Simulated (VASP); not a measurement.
# GaAs (gw) (I-4m2) in VASP: G0W0 quasiparticle levels with PBEsol

Aim: the G0W0 quasiparticle levels of GaAs (gw) with PBEsol.

All numbers are computed with VASP 6.6.1; they aren't measurements. Logs are shortened: lines on timing, memory, paths and dates and some standing lists are left out, and cuts for length are marked.

**1. The cell of the first run**

Symmetry: I-4m2, No. 119, tetragonal system. The conventional cell has a = 3.857 Å, b = 3.857 Å, c = 5.838 Å, α = 90.00°, β = 90.00°, γ = 90.00°. Within 3.2 Å of Ga (site symmetry -4m2) lie 4 As at 2.42 Å. As (site symmetry -4m2) has 4 Ga at 2.42 Å within 3.2 Å.

**2. G0W0 quasiparticle levels, PBEsol**

POSCAR

```
GaAs
1.0
    0.0000000000      2.7276556504      2.9191593687
    2.7276556504      0.0000000000      2.9191593687
    2.7276556504      2.7276556504      0.0000000000
Ga As
1 1
Direct
    0.0000000000      0.0000000000      0.0000000000
    0.2500000000      0.2500000000      0.2500000000
```

INCAR.step1

```
ALGO = Normal
EDIFF = 1E-8
ENCUT = 500
GGA = PS
ISMEAR = 0
LASPH = True
LCHARG = False
LREAL = False
LWAVE = True
NELM = 100
PREC = Accurate
SIGMA = 0.01
```

INCAR.step2

```
ALGO = Exact
EDIFF = 1E-8
ENCUT = 500
GGA = PS
ISMEAR = 0
ISTART = 1
LASPH = True
LCHARG = False
LOPTICS = True
LREAL = False
LWAVE = True
NBANDS = 107
NELM = 1
PREC = Accurate
SIGMA = 0.01
```

INCAR.step3

```
ALGO = EVGW0
EDIFF = 1E-8
ENCUT = 500
ENCUTGW = 100.0
GGA = PS
ISMEAR = 0
ISTART = 1
LASPH = True
LCHARG = False
LREAL = False
LWAVE = False
NBANDS = 107
NBANDSGW = 17
NELMGW = 1
NOMEGA = 48
PREC = Accurate
PRECFOCK = Fast
SIGMA = 0.01
```

KPOINTS

```
k-points
0
Gamma
  4 4 4
```

Potentials or basis: VASP PAW PBE potentials, release 64 (Ga_d_GW, As_GW).

The run is started by

```sh
> cat potpaw_PBE.64/Ga_d_GW/POTCAR potpaw_PBE.64/As_GW/POTCAR > POTCAR
> cp INCAR.step1 INCAR
> mpirun -np 1 vasp_std > vasp.out
> cp INCAR.step2 INCAR
> mpirun -np 1 vasp_std > vasp.out
> cp INCAR.step3 INCAR
> mpirun -np 1 vasp_std > vasp.out
```

OUTCAR:

```text
EDIFF = 1E-8
   ENCUT = 500
   ENCUTGW = 100.0
   GGA = PS
   ISMEAR = 0
   ISTART = 1
   LASPH = True
   LREAL = False
   NELMGW = 1
   PREC = Accurate
   PRECFOCK = Fast

 ion  position               nearest neighbor table
   1  0.000  0.000  0.000-   2 2.42   2 2.42   2 2.42   2 2.42
   2  0.250  0.250  0.250-   1 2.42   1 2.42   1 2.42   1 2.42

  LATTYP: Found a body centered tetragonal cell.
 ALAT       =     3.8574876143
 C/A-ratio  =     1.5135029120

  Lattice vectors:

 A1 = (  -2.7276556504,   0.0000000000,   2.9191593687)
 A2 = (   2.7276556504,   0.0000000000,   2.9191593687)
 A3 = (   0.0000000000,   2.7276556504,  -2.9191593687)

Analysis of symmetry for initial positions (statically):
=====================================================================
 Subroutine PRICEL returns:
 Original cell was already a primitive cell.

 Routine SETGRP: Setting up the symmetry group for a
 body centered tetragonal supercell.

 Subroutine GETGRP returns: Found  8 space group operations
 (whereof  8 operations were pure point group operations)
 out of a pool of 16 trial point group operations.

The static configuration has the point symmetry D_2d.

Analysis of symmetry for dynamics (positions and initial velocities):
=====================================================================
 Subroutine PRICEL returns:
 Original cell was already a primitive cell.

 Routine SETGRP: Setting up the symmetry group for a
 body centered tetragonal supercell.

 Subroutine GETGRP returns: Found  8 space group operations
 (whereof  8 operations were pure point group operations)
 out of a pool of 16 trial point group operations.

The dynamic configuration has the point symmetry D_2d.

 Subroutine INISYM returns: Found  8 space group operations
 (whereof  8 operations are pure point group operations),
 and found     1 'primitive' translations

----------------------------------------------------------------------------------------

                                     Primitive cell

  volume of cell :      43.4377

  direct lattice vectors                    reciprocal lattice vectors
     0.000000000  2.727655650  2.919159369    -0.183307596  0.183307596  0.171282187
     2.727655650  0.000000000  2.919159369     0.183307596 -0.183307596  0.171282187
     2.727655650  2.727655650  0.000000000     0.183307596  0.183307596 -0.171282187

  length of vectors
     3.995196712  3.995196712  3.857487614     0.310710375  0.310710375  0.310710375

  position of ions in fractional coordinates (direct lattice)
[... 8 lines left out ...]
----------------------------------------------------------------------------------------

 KPOINTS: k-points

Automatic generation of k-mesh.
 Grid dimensions read from file:
 generate k-points for:    4    4    4

 Generating k-lattice:

  Cartesian coordinates                     Fractional coordinates (reciprocal lattice)
    -0.045826899  0.045826899  0.042820547     0.250000000  0.000000000  0.000000000
     0.045826899 -0.045826899  0.042820547     0.000000000  0.250000000  0.000000000
     0.045826899  0.045826899 -0.042820547    -0.000000000 -0.000000000  0.250000000

  Length of vectors
     0.077677594  0.077677594  0.077677594

  Shift w.r.t. Gamma in fractional coordinates (k-lattice)
     0.000000000  0.000000000  0.000000000

 Subroutine IBZKPT returns following result:
 ===========================================

 Found     13 irreducible k-points:

 Following reciprocal coordinates:
            Coordinates               Weight
  0.000000  0.000000  0.000000      1.000000
  0.250000  0.000000  0.000000      8.000000
  0.500000  0.000000  0.000000      4.000000
  0.250000  0.250000  0.000000      2.000000
  0.500000  0.250000  0.000000      8.000000
 -0.250000  0.250000  0.000000      4.000000
  0.500000  0.500000  0.000000      1.000000
  0.250000  0.000000  0.250000      4.000000
  0.500000  0.000000  0.250000     16.000000
 -0.250000  0.000000  0.250000      8.000000
 -0.250000  0.500000  0.250000      4.000000
  0.500000  0.000000  0.500000      2.000000
 -0.250000  0.250000  0.500000      2.000000
   k-points           NKPTS =     13   k-points in BZ     NKDIM =     64   number of bands    NBANDS=    107
   number of dos      NEDOS =    301   number of ions     NIONS =      2
   total plane-waves  NPLWV =  25200
   dimension x,y,z NGX =    30 NGY =   30 NGZ =   28
   dimension x,y,z NGXF=    60 NGYF=   60 NGZF=   56
   ions per type =               1   1
   NGX,Y,Z   is equivalent  to a cutoff of  12.48, 12.48, 12.07 a.u.
   NGXF,Y,Z  is equivalent  to a cutoff of  24.97, 24.97, 24.13 a.u.
 SYSTEM =  unknown system
   PREC   = accura    normal or accurate (medium, high low for compatibility)
   ISTART =      1    job   : 0-new  1-cont  2-samecut
   ICHARG =      0    charge: 1-file 2-atom 10-const
   ISPIN  =      1    spin polarized calculation?
   LNONCOLLINEAR =      F non collinear calculations
   LSORBIT =      F    spin-orbit coupling
   LASPH  =      T    aspherical Exc in radial PAW
   ENCUT  =  500.0 eV  36.75 Ry    6.06 a.u.   7.28  7.28  7.03*2*pi/ulx,y,z
   NELM   =     60;   NELMIN=  2; NELMDL=  0     # of ELM steps
   EDIFF  = 0.1E-07   stopping-criterion for ELM
   LREAL  =      F    real-space projection
   EDIFFG = 0.1E-06   stopping-criterion for IOM
   NSW    =      0    number of steps for IOM
   IBRION =     -1    ionic relax: 0-MD 1-quasi-New 2-CG
   NFREE  =      0    steps in history (QN), initial steepest desc. (CG)
   ISIF   =      0    stress and relaxation
   ISYM   =      3    0-nonsym 1-usesym 2-fastsym
   POTIM  = 0.5000    time-step for ionic-motion
   TEBEG  =    0.0;   TEEND  =   0.0 temperature during run
   PSTRESS=    0.0 pullay stress
   NELECT =      18.0000    total number of electrons
   NUPDOWN=      -1.0000    fix difference up-down
   EMIN   =  10.00;   EMAX   =-10.00  energy-range for DOS
   EFERMI =   0.00;   METHOD = LEGACY
   ISMEAR =     0;   SIGMA  =   0.01  broadening in eV -4-tet -1-fermi 0-gaus
   EFERMI_NEDOS =   21; number of points for ismear=-14 and -15
   IALGO  =     38    algorithm
   IMIX   =      4    mixing-type and parameters
     AMIX     =   0.40;   BMIX     =  1.00
     AMIX_MAG =   1.60;   BMIX_MAG =  1.00
  volume/ion in A,a.u.               =      21.72       146.57
  Fermi-wavevector in a.u.,A,eV,Ry     =   1.220516  2.306440 20.268035  1.489659
  Thomas-Fermi vector in A             =   2.355730
   LORBIT       =      0    0 simple, 1 ext, 2 COOP (PROOUT), +10 PAW based schemes
   GGA     = PS    functional components
   LHFCALC =     T    Hartree Fock is set to
   PRECFOCK=fast      Normal, Fast or Accurate (Low or Medium for compatibility)
   ENCUT4O =  -1.0   cutoff for four orbital integrals eV
   NKREDX  =     1    reduce k-point grid by
   NKREDY  =     1    reduce k-point grid by
   NKREDZ  =     1    reduce k-point grid by
   AEXX    =    1.0000 exact exchange contribution
   HFSCREEN=    0.0000 screening length (either q_TF or 0.3 A-1)
   HFSCREENC=   0.0000 screening length for correlation (either q_TF or 0.3 A-1)
   ENCUTFOCK=  -1.0 apply spherical cutoff to Coloumb kernel
   IVDW    =     0    specifies the selected vdW correction
   LEPSILON=     F    determine dielectric tensor
   LRPA    =     F    only Hartree local field effects (RPA)
   LRPAFORCE           =     F    calculate RPA forces
   ENCUTGW             = 100.0    cutoff for response function in eV
   ENCUTGWSOFT         =  80.0    soft cutoff for Coulomb kernel in GW response function in eV
   ENCUTLF             =  -1.0    cutoff for local field effects
   NELMGW              =     1    number of iterations in solving QP/BSE equation
   NELMHF              =     1    number of iterations in the inner HF iteration
   NKREDLFX            =     1    NKREDLFY  =   1   NKREDLFZ  =   1
 non-spin polarized calculation
 Gauss-broadening in eV      SIGMA  =   0.01
  energy-cutoff  :      500.00
  volume of cell :       43.44
 maximum number of plane-waves:      1110
 NGX is ok and might be reduce to    30
  NGX = 16; NGY = 16; NGZ = 16
   NGX = 15   NGY = 15   NGZ = 15
 maximum number of plane-waves:       108
 NGX is ok and might be reduce to    14

 QP shifts <psi_nk| G(iteration)W_0 |psi_nk>: iteration 1
 for sc-GW calculations column KS-energies equals QP-energies in previous step
 and V_xc(KS)=  KS-energies - (<T + V_ion + V_H > + <T+V_H+V_ion>^1  + <V_x>^1)

 k-point   1 :       0.0000    0.0000    0.0000
  band No.  KS-energies  QP-energies   sigma(KS)   V_xc(KS)     V^pw_x(r,r')   Z            occupation Imag(sigma)

      1     -10.7844     -13.3926     -25.4920     -21.6535     -34.9697       0.6795       2.0000       0.2677
      2     -10.7665     -13.3760     -25.5097     -21.6706     -35.0004       0.6797       2.0000       0.2714
      3     -10.7665     -13.3760     -25.5097     -21.6706     -35.0004       0.6797       2.0000       0.2714
      4     -10.6890     -13.3369     -25.6610     -21.7834     -35.1246       0.6829       2.0000       0.2376
      5     -10.6827     -13.3111     -25.6209     -21.7569     -35.0859       0.6802       2.0000       0.2395
      6      -8.8967      -9.2117     -11.7927     -11.3048     -18.2220       0.6457       2.0000       1.0007
[... 9 lines left out ...]
     16      14.5824      14.5385      -8.0712      -8.0129      -2.3528       0.7537       0.0000      -0.3994
     17      15.0006      15.0648     -10.0608     -10.1460      -4.5436       0.7538       0.0000      -0.3387

 k-point   2 :       0.2500    0.0000    0.0000
  band No.  KS-energies  QP-energies   sigma(KS)   V_xc(KS)     V^pw_x(r,r')   Z            occupation Imag(sigma)

      1     -10.8233     -13.3616     -25.1343     -21.3918     -34.5708       0.6782       2.0000       0.2899
      2     -10.7651     -13.3776     -25.5237     -21.6808     -35.0084       0.6798       2.0000       0.2678
      3     -10.7541     -13.3673     -25.5368     -21.6948     -35.0294       0.6802       2.0000       0.2696
      4     -10.6907     -13.3339     -25.6546     -21.7801     -35.1210       0.6822       2.0000       0.2380
      5     -10.6794     -13.3131     -25.6349     -21.7691     -35.1052       0.6813       2.0000       0.2392
      6      -8.1574      -8.5259     -12.2614     -11.7104     -18.4936       0.6686       2.0000       0.9432
[... 9 lines left out ...]
     16      13.4031      13.4698      -8.7552      -8.8435      -3.3044       0.7560       0.0000      -0.2904
     17      16.1365      16.3332      -8.8958      -9.1567      -2.9271       0.7539       0.0000      -0.4856

 k-point   3 :       0.5000    0.0000    0.0000
  band No.  KS-energies  QP-energies   sigma(KS)   V_xc(KS)     V^pw_x(r,r')   Z            occupation Imag(sigma)
[... 190 lines left out ...]
      1     -10.8983     -13.3820     -24.8942     -21.2197     -34.3152       0.6759       2.0000       0.3044
      2     -10.7212     -13.3454     -25.5795     -21.7260     -35.0570       0.6810       2.0000       0.2547
      3     -10.7212     -13.3454     -25.5795     -21.7260     -35.0570       0.6810       2.0000       0.2547
      4     -10.7157     -13.3542     -25.6567     -21.7921     -35.1529       0.6827       2.0000       0.2607
      5     -10.6657     -13.3071     -25.6634     -21.8005     -35.1460       0.6838       2.0000       0.2378
      6      -6.0937      -6.4256     -13.0575     -12.5814     -18.6462       0.6973       2.0000       0.7346
[... 9 lines left out ...]
     16      17.6106      17.7190      -9.9350     -10.0790      -3.9751       0.7521       0.0000      -0.5685
     17      18.0355      18.1323     -10.2161     -10.3449      -4.1303       0.7511       0.0000      -0.5955

 k-point  13 :      -0.2500    0.2500    0.5000
  band No.  KS-energies  QP-energies   sigma(KS)   V_xc(KS)     V^pw_x(r,r')   Z            occupation Imag(sigma)

      1     -10.8839     -13.3644     -24.9053     -21.2338     -34.3305       0.6756       2.0000       0.3052
      2     -10.7394     -13.3659     -25.5781     -21.7252     -35.0711       0.6817       2.0000       0.2637
      3     -10.7241     -13.3469     -25.5910     -21.7368     -35.0720       0.6805       2.0000       0.2571
      4     -10.7049     -13.3377     -25.6409     -21.7709     -35.1132       0.6803       2.0000       0.2436
      5     -10.6731     -13.3045     -25.6350     -21.7753     -35.1117       0.6818       2.0000       0.2393
      6      -6.0414      -6.3823     -13.1789     -12.6907     -18.7737       0.6984       2.0000       0.7239
[... 9 lines left out ...]
     16      18.2666      18.4991      -9.6537      -9.9627      -3.4199       0.7526       0.0000      -0.6632
     17      18.9190      19.1621     -10.0371     -10.3644      -3.5600       0.7426       0.0000      -0.6969
```

Run time: 7.5 min. Hardware: 1 thread of AMD EPYC 7R13, shared host; peak memory 0.48 GiB.

What came out:

* Band gap on the k mesh, mean-field level: 0.54 eV, direct
* Quasiparticle gap: 1.29 eV
* Least direct quasiparticle gap: 1.52 eV

Caveat: the k points lie up to 0.49 Å⁻¹ apart; screening cutoff and mesh are small and nothing is extrapolated, so the quasiparticle values aren't converged. A k mesh can miss the band edges.

Follow-up:

The output of the VASP run above holds a warning:

```
Automatic setting of frequency mesh for GW failed. Frequency mesh
properly not suitable for determining QP energies. Consider
increasing number of kpoints.
```

The frequency grid, with NOMEGA = 48 and OMEGAMAX left to VASP, is too coarse for a Kohn–Sham gap of 0.54 eV. The warning speaks of k-points, but it appears when OMEGAMAX/NOMEGA is more than about half the Kohn–Sham gap, and a denser frequency grid ends it on the same k mesh.

The run was repeated with these lines in the INCAR, all else as before:

```
NOMEGA = 128
OMEGAMAX = 30
```

The warning no longer appears. A third run, with NOMEGA = 224, tests whether that is enough.

|  | first run | second run | third run |
| --- | --- | --- | --- |
| quasiparticle gap (eV) | 1.29 | 1.30 | 1.28 |
| least direct quasiparticle gap (eV) | 1.52 | 1.52 | 1.50 |

Here the coarse grid did little harm: the three values of the gap lie within 0.02 eV, and those of the direct gap within 0.02 eV. That could only be known by checking. The k mesh, the bands and the response cutoff are unchanged, so this says nothing about their convergence.

All runs used VASP 6.6.1, the later ones in a build with local bug fixes that don't change this comparison. The second took 130 s on one core of an Intel Xeon 6975P-C, on a shared host.
